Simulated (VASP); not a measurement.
Runs of VASP 6.6.1 on PmO. It takes space group P-6m2 (No. 187, hexagonal). Conventional cell: a = 3.156 Å, b = 3.156 Å, c = 3.080 Å, α = 90.00°, β = 90.00°, γ = 120.00°. Around Pm (site symmetry -6m2) lie 6 O at 2.39 Å. O (site symmetry -6m2) has 6 Pm at 2.39 Å as nearest neighbours. The cell comes from a database or a generator and needn't be the stable form of this composition.

| level | spin | U | fixed moment (μB) | k mesh | supercell | gap on the mesh (eV) | pressure (GPa) | moment (μB) |
| --- | --- | --- | --- | --- | --- | --- | --- | --- |
| PBE | collinear, ferromagnetic start | - | - | 7 × 7 × 6 | - | metal | 30.4 | 4.91 |
| r2SCAN+U | collinear, random start | Pm f U = 3 eV | - | 7 × 7 × 6 | - | metal | 37.6 | 4.91 |
| r2SCAN+U | off | Pm f U = 3 eV | - | 7 × 7 × 6 | - | metal | 27.7 | - |
| PBE | collinear, random start | - | - | 7 × 7 × 6 | - | metal | 30.5 | 4.91 |
| PBE | non-collinear, random start | - | - | 7 × 7 × 6 | - | metal | 30.4 | 4.91 |
| r2SCAN+U | collinear, ferromagnetic start | Pm f U = 3 eV | 4 | 7 × 7 × 6 | - | - | 32.7 | 4.00 |
| r2SCAN+U | collinear, antiferromagnetic start | Pm f U = 5 eV | - | 6 × 4 × 6 | [1, 1, 0, -1, 1, 0, 0, 0, 1] | metal | (a) | 0.00 |
| r2SCAN+U | collinear, antiferromagnetic start | Pm f U = 3 eV | - | 7 × 7 × 3 | [1, 0, 0, 0, 1, 0, 0, 0, 2] | metal | (b) | 0.00 |

Alike in all rows: task single point; potentials or basis VASP PAW PBE potentials, recommended; cell as given; cutoff (eV) 520; smearing gaussian 0.05 eV.

Question: Estimate the missing entries.

Answer: (a) 34.4; (b) 37.4.

Caveats: so large a pressure means that the cell lies far from this level's equilibrium, or that cutoff or potentials fall short; the magnetic or orbital state may not be the lowest (some runs); the potentials were made for another functional, which shifts forces and pressure (some runs).

A k mesh can miss the band edges, and rows without SOC leave out spin-orbit coupling on Pm.

Wall times: PBE single point (3 runs, 2 atoms), 19 s to 14 min each; r2SCAN+U single point (5 runs, 2 to 4 atoms), 37 s to 7.2 min each. They ran on one MPI rank of Intel Xeon 6975P-C (Granite Rapids). Launch command of the longest: `mpirun -np 1 vasp_ncl > vasp.out`. Each time covers all that its run computed. The hosts were shared with other jobs.

A second look at the settings:

There is a warning in the output of one of the VASP runs behind these results (PmO, PBE, 7×7×6 mesh):

```
Your highest band is occupied at some k-points! Unless you are
performing a calculation for an insulator or semiconductor, without
unoccupied bands, you have included TOO FEW BANDS!! Please increase
the parameter NBANDS in file INCAR to ensure that the highest band
is unoccupied at all k-points. It is always recommended to include
a few unoccupied bands to accelerate the convergence of
molecular-dynamics runs (even for insulators or semiconductors),
since the presence of unoccupied bands improves wavefunction
prediction and helps to suppress 'band-crossings'.
```

With 14 bands the highest one wasn't always empty. A run without an empty band can't tell whether further states should be occupied, and if they should, its results are off.

So the calculation was run again with this line in the INCAR, all else as before:

```
NBANDS = 20
```

The warning no longer appears.

|  | first run | second run |
| --- | --- | --- |
| energy per atom, σ → 0 (eV) | -8.7282 | -8.7159 |
| pressure (GPa) | 30.54 | 30.10 |
| size of the cell's net moment (μB) | 4.91 | 4.91 |

With the change the energy per atom rises by 0.0123 eV and the pressure falls by 0.44 GPa. The second run ends at a higher free energy than the first, so it may have settled in another state. The other settings and the input cell are as before, and weren't tested.

Both runs used VASP 6.6.1, the later one in a build with local bug fixes that don't change this comparison. The second took 45 s on one core of an Intel Xeon Platinum 8259CL, on a shared host.
